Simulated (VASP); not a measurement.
# Ga4AsN3 (Cm) in VASP: further runs, part 2 of 3

VASP 6.6.1. The steps go on from the part before.

## Step 3: Band structure, PBEsol

This run uses another cell than the first one, of 13.78 Å³/atom, 0.986 times its volume.

INCAR reads:

```
ALGO     = Normal         # electronic algorithm
EDIFF    = 1E-6           # SCF threshold, eV
ENCUT    = 520            # plane-wave cutoff, eV
GGA      = PS             # functional
ISIF     = 2              # what is computed and relaxed
ISMEAR   = 0              # smearing method
KPAR     = 2            
LASPH    = True           # aspherical terms in the spheres
LCHARG   = False          # write CHGCAR
LREAL    = False          # projectors in reciprocal space
LWAVE    = False          # write WAVECAR
NELM     = 60             # most SCF steps
PREC     = Accurate       # precision mode
SIGMA    = 0.02           # smearing width, eV
```

KPOINTS reads:

```
k-points
0
Gamma
  3 3 2
```

POSCAR reads:

```
Ga4AsN3                                 
1.0
   -0.0000000000     -2.3953959814     -2.3953959814
    2.3788172183      4.8017185957     -2.4063226142
    4.7905250484     -2.4136664560      2.4136664560
  Ga              N               As            
     4     3     1
Direct
     0.7705286594200499    0.5410573188401000    0.3016427927242705
     0.5083690685657392    0.0167381371314782    0.5022120077057737
     0.2537535963041983    0.5075071926083966    0.7123947615929923
     0.9697162511710291    0.9394325023420574    0.9891544407541333
     0.9455034490070361    0.8910068980140723    0.3287445354764162
     0.6889753736514365    0.3779507473028731    0.5636700178905421
     0.4301724459362992    0.8603448918725983    0.7933890853552795
     0.1829811559442122    0.3659623118884244    0.0587923585005925
```

KPOINTS_OPT reads:

```
path GYFLI,I1ZF1,YX1,XGN,MG
10
line-mode
reciprocal
 0.0000000000  0.0000000000  0.0000000000  G
 0.0000000000 -0.5000000000  1.0000000000  Y

 0.0000000000 -0.5000000000  1.0000000000  Y
 0.0000000000  0.2031250000  1.2812500000  F

 0.0000000000  0.2031250000  1.2812500000  F
 0.0000000000 -0.5000000000  0.5000000000  L

 0.0000000000 -0.5000000000  0.5000000000  L
 0.4687500000 -0.7343750000  0.5000000000  I

 0.5312500000 -0.2656250000 -0.5000000000  I1
 0.0000000000  0.0000000000 -0.5000000000  Z

 0.0000000000  0.0000000000 -0.5000000000  Z
 0.0000000000 -1.2031250000 -0.2812500000  F1

 0.0000000000 -0.5000000000  1.0000000000  Y
 0.3125000000 -0.6562500000  1.0000000000  X1

 0.6875000000 -0.3437500000  0.0000000000  X
 0.0000000000  0.0000000000  0.0000000000  G

 0.0000000000  0.0000000000  0.0000000000  G
 0.5000000000 -0.5000000000  0.5000000000  N

 0.5000000000 -0.5000000000  0.0000000000  M
 0.0000000000  0.0000000000  0.0000000000  G
```

Potentials or basis: VASP PAW PBE potentials, release 64 (Ga_d, N, As).

Launch:

```console
$ cat potpaw_PBE.64/Ga_d/POTCAR potpaw_PBE.64/N/POTCAR potpaw_PBE.64/As/POTCAR > POTCAR
$ mpirun -np 2 vasp_std > vasp.out
```

OUTCAR:

```text
EDIFF = 1E-6
   ENCUT = 520
   GGA = PS
   ISIF = 2
   ISMEAR = 0
   LASPH = True
   LREAL = False
   NELM = 60
   PREC = Accurate

 ion  position               nearest neighbor table
   1  0.771  0.541  0.302-   6 1.93   5 1.95   8 2.32   8 2.32
   2  0.508  0.017  0.502-   6 2.00   5 2.04   5 2.04   7 2.06
   3  0.254  0.508  0.712-   7 1.96   6 1.98   6 1.98   8 2.32
   4  0.970  0.939  0.989-   7 2.05   7 2.05   5 2.06   8 2.36
   5  0.946  0.891  0.329-   1 1.95   2 2.04   2 2.04   4 2.06
   6  0.689  0.378  0.564-   1 1.93   3 1.98   3 1.98   2 2.00
   7  0.430  0.860  0.793-   3 1.96   4 2.05   4 2.05   2 2.06
   8  0.183  0.366  0.059-   1 2.32   1 2.32   3 2.32   4 2.36

  LATTYP: Found a base centered monoclinic cell.
 ALAT       =    11.2493022717
 B/A-ratio  =     0.3011388086
 C/A-ratio  =     0.5228978631
 COS(beta)  =    -0.1814093510

  Lattice vectors:

 A1 = (   2.3788172183,   2.4063226143,  -4.8017185956)
 A2 = (   2.3788172183,   4.8017185957,  -2.4063226142)
 A3 = (   4.7905250484,  -2.4136664560,   2.4136664560)

Analysis of symmetry for initial positions (statically):
=====================================================================
 Subroutine PRICEL returns:
 Original cell was already a primitive cell.

 Routine SETGRP: Setting up the symmetry group for a
 base centered monoclinic supercell.

 Subroutine GETGRP returns: Found  2 space group operations
 (whereof  2 operations were pure point group operations)
 out of a pool of  4 trial point group operations.

The static configuration has the point symmetry C_1h.

Analysis of symmetry for dynamics (positions and initial velocities):
=====================================================================
 Subroutine PRICEL returns:
 Original cell was already a primitive cell.

 Routine SETGRP: Setting up the symmetry group for a
 base centered monoclinic supercell.

 Subroutine GETGRP returns: Found  2 space group operations
 (whereof  2 operations were pure point group operations)
 out of a pool of  4 trial point group operations.

The dynamic configuration has the point symmetry C_1h.

 Subroutine INISYM returns: Found  2 space group operations
 (whereof  2 operations are pure point group operations),
 and found     1 'primitive' translations

----------------------------------------------------------------------------------------

                                     Primitive cell

  volume of cell :     110.2209

  direct lattice vectors                    reciprocal lattice vectors
     0.000000000 -2.395395981 -2.395395981     0.052455450 -0.156678272 -0.260789240
     2.378817218  4.801718596 -2.406322614     0.104910901  0.104110967 -0.104110967
     4.790525048 -2.413666456  2.413666456     0.156650082 -0.051698083  0.051698083

  length of vectors
     3.387601484  5.874151969  5.882236119     0.308724283  0.180788507  0.172871721

  position of ions in fractional coordinates (direct lattice)
     0.770528659  0.541057319  0.301642793
     0.508369069  0.016738137  0.502212008
     0.253753596  0.507507193  0.712394762
     0.969716251  0.939432502  0.989154441
     0.945503449  0.891006898  0.328744535
[... 37 lines left out ...]
 ===========================================

 Found      8 irreducible k-points:

 Following reciprocal coordinates:
            Coordinates               Weight
  0.000000  0.000000  0.000000      1.000000
  0.333333  0.000000  0.000000      4.000000
  0.000000  0.333333 -0.000000      2.000000
  0.333333  0.333333  0.000000      2.000000
  0.000000 -0.000000  0.500000      1.000000
  0.333333 -0.000000  0.500000      4.000000
  0.000000  0.333333  0.500000      2.000000
  0.333333  0.333333  0.500000      2.000000
   k-points           NKPTS =      8   k-points in BZ     NKDIM =      8   number of bands    NBANDS=     43
   number of dos      NEDOS =    301   number of ions     NIONS =      8
   total plane-waves  NPLWV =  64512
   dimension x,y,z NGX =    28 NGY =   48 NGZ =   48
   dimension x,y,z NGXF=    56 NGYF=   96 NGZF=   96
   ions per type =               4   3   1
   NGX,Y,Z   is equivalent  to a cutoff of  13.74, 13.58, 13.57 a.u.
   NGXF,Y,Z  is equivalent  to a cutoff of  27.48, 27.17, 27.13 a.u.
 SYSTEM =  unknown system
   PREC   = accura    normal or accurate (medium, high low for compatibility)
   ISTART =      0    job   : 0-new  1-cont  2-samecut
   ICHARG =      2    charge: 1-file 2-atom 10-const
   ISPIN  =      1    spin polarized calculation?
   LNONCOLLINEAR =      F non collinear calculations
   LSORBIT =      F    spin-orbit coupling
   LASPH  =      T    aspherical Exc in radial PAW
   ENCUT  =  520.0 eV  38.22 Ry    6.18 a.u.   6.30 10.92 10.94*2*pi/ulx,y,z
   NELM   =     60;   NELMIN=  2; NELMDL= -5     # of ELM steps
   EDIFF  = 0.1E-05   stopping-criterion for ELM
   LREAL  =      F    real-space projection
[... 7 lines left out ...]
   TEBEG  =    0.0;   TEEND  =   0.0 temperature during run
   PSTRESS=    0.0 pullay stress
   NELECT =      72.0000    total number of electrons
   NUPDOWN=      -1.0000    fix difference up-down
   EMIN   =  10.00;   EMAX   =-10.00  energy-range for DOS
   EFERMI =   0.00;   METHOD = LEGACY
   ISMEAR =     0;   SIGMA  =   0.02  broadening in eV -4-tet -1-fermi 0-gaus
   EFERMI_NEDOS =   21; number of points for ismear=-14 and -15
   IALGO  =     38    algorithm
   IMIX   =      4    mixing-type and parameters
     AMIX     =   0.40;   BMIX     =  1.00
     AMIX_MAG =   1.60;   BMIX_MAG =  1.00
  volume/ion in A,a.u.               =      13.78        92.98
  Fermi-wavevector in a.u.,A,eV,Ry     =   1.420467  2.684293 27.452818  2.017725
  Thomas-Fermi vector in A             =   2.541379
   LORBIT       =      0    0 simple, 1 ext, 2 COOP (PROOUT), +10 PAW based schemes
   GGA     = PS    functional components
   LHFCALC =     F    Hartree Fock is set to
   AEXX    =    0.0000 exact exchange contribution
   IVDW    =     0    specifies the selected vdW correction
   LEPSILON=     F    determine dielectric tensor
   LRPA    =     F    only Hartree local field effects (RPA)
 non-spin polarized calculation
 Gauss-broadening in eV      SIGMA  =   0.02
  energy-cutoff  :      520.00
  volume of cell :      110.22
 maximum number of plane-waves:      2980
 NGX is ok and might be reduce to    28
   NGX = 13   NGY = 21   NGZ = 21

 number of electron      72.0000004 magnetization

 Free energy of the ion-electron system (eV)
  ---------------------------------------------------
  ext. energy  EPLUGINS =         0.00000000
  ---------------------------------------------------
  free energy    TOTEN  =       -46.22270161 eV

  energy without entropy =      -46.22104640  energy(sigma->0) =      -46.22187401

 E-fermi :   6.5840     XC(G=0): -11.3047

 val. band max:        6.5804236853   @ k =   0.0000   0.3333  -0.0000
 cond. band min:       6.8851048795   @ k =   0.0000   0.3333  -0.0000
 fundamental gap:      0.3046811942
 Fermi energy:         6.5840291924

 k-point     1 :       0.0000    0.0000    0.0000
  band No.  band energies     occupation
      1     -10.8214      2.00000
      2     -10.3145      2.00000
      3     -10.1759      2.00000
      4      -9.2027      2.00000
      5      -9.1380      2.00000
      6      -9.1317      2.00000
[... 357 lines left out ...]
     42      10.3837      0.00000
     43      11.0896      0.00000

------------------------ aborting loop because EDIFF is reached ----------------------------------------

  FORCE on cell =-STRESS in cart. coord.  units (eV):
  Direction    XX          YY          ZZ          XY          YZ          ZX
  --------------------------------------------------------------------------------------
  -------------------------------------------------------------------------------------
  Total        0.0598690      0.0378292      0.0378292      0.0027134      0.0116808     -0.0027136
  in kB        0.8702589      0.5498876      0.5498876      0.0394427      0.1697932     -0.0394445
  external PRESSURE =       0.6566780 kB  Pullay stress =       0.0000000 kB

 VOLUME and BASIS-vectors are now :
 -----------------------------------------------------------------------------
  energy-cutoff  :      520.00
  volume of cell :      110.22
      direct lattice vectors                 reciprocal lattice vectors
     0.000000000 -2.395395981 -2.395395981     0.052455450 -0.156678272 -0.260789240
     2.378817218  4.801718596 -2.406322614     0.104910901  0.104110967 -0.104110967
     4.790525048 -2.413666456  2.413666456     0.156650082 -0.051698083  0.051698083

 POSITION                                       TOTAL-FORCE (eV/Angst)
 -----------------------------------------------------------------------------------
      2.73210      0.02422     -2.41961         0.002244     -0.002685      0.002685
      2.44568     -2.34955     -0.04585        -0.002859     -0.001659      0.001659
      4.62001      0.10958     -0.10958         0.003037     -0.002274      0.002274
      6.97331     -0.19945     -2.19594        -0.002867      0.000244     -0.000244
      3.69440      1.22003     -3.61543         0.002139      0.001914     -0.001914
      3.59935     -1.19607     -1.19933        -0.002189      0.000318     -0.000318
      5.84735      1.18572     -1.18572         0.000517      0.001189     -0.001189
      1.15220      1.17703     -1.17703        -0.000022      0.002954     -0.002954
 -----------------------------------------------------------------------------------
    total drift:                                0.000343      0.000211     -0.000297

  FREE ENERGIE OF THE ION-ELECTRON SYSTEM (eV)
  ---------------------------------------------------
  free  energy   TOTEN  =       -46.2227016118 eV

  energy  without entropy=      -46.2210463994  energy(sigma->0) =      -46.22187401
```

Run time: 2.1 min. Hardware: 2 MPI ranks of Intel Xeon Platinum 8375C at 2.90GHz (Ice Lake), shared host; peak memory 0.24 GiB.

Results:

```yaml
Free_energy: -46.2227 eV
Pressure: 0.1 GPa
Largest_force: 0.004 eV/Å
Band_gap_along_the_path: none (metal or under the smearing width)
```

Forces in eV/Å, atoms in the order of the input:
```
Ga   0.002 -0.003  0.003
Ga  -0.003 -0.002  0.002
Ga   0.003 -0.002  0.002
Ga  -0.003  0.000  0.000
N    0.002  0.002 -0.002
N   -0.002  0.000  0.000
N    0.001  0.001 -0.001
As   0.000  0.003 -0.003
```

Levels at the corners of the path, in eV from the Fermi level:
```tsv
point	band 32	band 33	band 34	band 35	band 36	band 37	band 38	band 39	band 40	band 41
Γ	-3.15	-2.93	-1.93	-1.38	-1.17	-0.01	0.91	2.35	3.71	4.01
Y	-3.05	-2.99	-2.67	-1.51	0.01	0.15	0.84	0.90	2.70	3.71
Y	-3.05	-2.99	-2.67	-1.51	0.01	0.15	0.84	0.90	2.70	3.71
F	-3.52	-3.20	-3.07	-2.16	-0.21	0.86	1.28	1.68	3.82	4.34
F	-3.52	-3.20	-3.07	-2.16	-0.21	0.86	1.28	1.68	3.82	4.34
L	-3.67	-3.58	-3.09	-3.00	-0.19	1.30	1.58	2.23	3.33	3.40
L	-3.67	-3.58	-3.09	-3.00	-0.19	1.30	1.58	2.23	3.33	3.40
I	-4.24	-4.22	-3.33	-3.08	-2.21	0.94	1.14	1.95	2.68	3.42
I1	-4.24	-4.22	-3.33	-3.08	-2.21	0.94	1.14	1.95	2.68	3.42
Z	-3.72	-3.34	-3.15	-2.31	-0.35	1.38	1.44	2.49	3.30	4.15
Z	-3.72	-3.34	-3.15	-2.31	-0.35	1.38	1.44	2.49	3.30	4.16
F1	-3.52	-3.20	-3.07	-2.16	-0.21	0.86	1.28	1.68	3.82	4.34
Y	-3.05	-2.99	-2.67	-1.51	0.01	0.15	0.84	0.90	2.70	3.71
X1	-4.30	-4.11	-3.38	-2.92	-2.67	1.87	2.24	2.97	3.45	3.68
X	-4.30	-4.11	-3.38	-2.92	-2.67	1.87	2.24	2.97	3.45	3.68
Γ	-3.15	-2.93	-1.93	-1.38	-1.17	-0.01	0.91	2.35	3.71	4.01
Γ	-3.15	-2.93	-1.93	-1.38	-1.17	-0.01	0.91	2.35	3.71	4.01
N	-4.32	-4.16	-3.17	-2.65	-2.16	0.37	1.34	1.77	2.77	2.95
M	-4.66	-4.36	-4.19	-3.83	-2.58	2.24	2.71	3.07	3.19	3.71
Γ	-3.15	-2.93	-1.93	-1.38	-1.17	-0.01	0.91	2.35	3.71	4.01
```

Caveat: the k mesh is coarse (spacing up to 0.65 Å⁻¹), so the values aren't converged; the PAW data sets were made with another functional, which shifts forces and pressure a little.

(Part 2 of 3 ends here.)
